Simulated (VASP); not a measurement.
Write the native input for VASP 6.6.1 that does the following.

* Task: G0W0 quasiparticle levels
* Functional: PBE
* Potentials or basis: VASP PAW PBE potentials, release 64 (Si_GW, C_GW)
* Cutoff: 500 eV
* k mesh: 2 × 2 × 2
* Occupations: gaussian, width 0.01 eV
* Spin: no spin polarisation
* Dipole correction: no
* GW scheme: G0W0
* GW iterations: 1
* Cutoff of the response function: 200
* Frequency points: 48
* Empty bands: 291
* Further INCAR settings: ALGO = EVGW0; EDIFF = 1e-08; NBANDS = 295

SiC:

```
CELL_PARAMETERS angstrom
0.00000 2.17900 2.17900
2.17900 0.00000 2.17900
2.17900 2.17900 0.00000
ATOMIC_POSITIONS crystal
Si 0.00000 0.00000 0.00000
C 0.25000 0.25000 0.25000
```

These files were run (other wordings do the same):

POSCAR

```
SiC
1.0
    0.0000000000      2.1790000000      2.1790000000
    2.1790000000      0.0000000000      2.1790000000
    2.1790000000      2.1790000000      0.0000000000
Si C
1 1
Direct
    0.0000000000      0.0000000000      0.0000000000
    0.2500000000      0.2500000000      0.2500000000
```

INCAR.step1

```
ALGO = Normal
EDIFF = 1E-8
ENCUT = 500
GGA = PE
ISMEAR = 0
LASPH = True
LCHARG = False
LREAL = False
LWAVE = True
NELM = 100
PREC = Accurate
SIGMA = 0.01
```

INCAR.step2

```
ALGO = Exact
EDIFF = 1E-8
ENCUT = 500
GGA = PE
ISMEAR = 0
ISTART = 1
LASPH = True
LCHARG = False
LOPTICS = True
LREAL = False
LWAVE = True
NBANDS = 295
NELM = 1
PREC = Accurate
SIGMA = 0.01
```

INCAR.step3

```
ALGO = EVGW0
EDIFF = 1E-8
ENCUT = 500
ENCUTGW = 200
GGA = PE
ISMEAR = 0
ISTART = 1
LASPH = True
LCHARG = False
LREAL = False
LWAVE = False
NBANDS = 295
NBANDSGW = 12
NELMGW = 1
NOMEGA = 48
PREC = Accurate
PRECFOCK = Fast
SIGMA = 0.01
```

KPOINTS

```
k-points
0
Gamma
  2 2 2
```

Potentials or basis: VASP PAW PBE potentials, release 64 (Si_GW, C_GW).

Run with:

```bash
$ cat potpaw_PBE.64/Si_GW/POTCAR potpaw_PBE.64/C_GW/POTCAR > POTCAR
$ cp INCAR.step1 INCAR
$ mpirun -np 1 vasp_std > vasp.out
$ cp INCAR.step2 INCAR
$ mpirun -np 1 vasp_std > vasp.out
$ cp INCAR.step3 INCAR
$ mpirun -np 1 vasp_std > vasp.out
```

It gave:

The quasiparticle gap is 1.57 eV and the least direct quasiparticle gap is 5.12 eV. The band gap of the starting levels on the mesh is 0.94 eV. The least direct gap of the starting levels on the mesh is 4.30 eV.

Caveat: the k points lie up to 1.25 Å⁻¹ apart; screening cutoff and mesh are small and nothing is extrapolated, so the quasiparticle values aren't converged.

It took 14 s on 1 thread of AMD EPYC 7R13 Processor (Zen 3), with other jobs on the host, peak memory 0.14 GiB.

A second look at the settings:

There is a warning in the output of the VASP run above:

```
Automatic setting of frequency mesh for GW failed. Frequency mesh
properly not suitable for determining QP energies. Consider
increasing number of kpoints.
```

The frequency grid, with NOMEGA = 48 and OMEGAMAX left to VASP, is too coarse for a Kohn–Sham gap of 0.94 eV. The warning speaks of k-points, but it appears when OMEGAMAX/NOMEGA is more than about half the Kohn–Sham gap, and a denser frequency grid ends it on the same k mesh.

So the calculation was run again with these lines in the INCAR, and nothing else changed:

```
NOMEGA = 96
OMEGAMAX = 30
```

The warning no longer appears. A third run, with NOMEGA = 192, tests whether that is enough.

|  | first run | second run | third run |
| --- | --- | --- | --- |
| quasiparticle gap (eV) | 1.57 | 1.58 | 1.65 |
| least direct quasiparticle gap (eV) | 5.12 | 5.09 | 5.12 |

The gap is not yet settled: the two finer grids differ by 0.07 eV. VASP's default broadening (CSHIFT) shrinks with the grid's spacing, so finer grids also sharpen the poles, and the three values, 1.57 to 1.65 eV, show the uncertainty from this source. The k mesh, the bands and the response cutoff are unchanged, so this says nothing about their convergence.

All runs used VASP 6.6.1, the later ones in a build with local bug fixes that don't change this comparison. The second took 18 s on one core of an Intel Xeon Platinum 8375C, on a shared host.
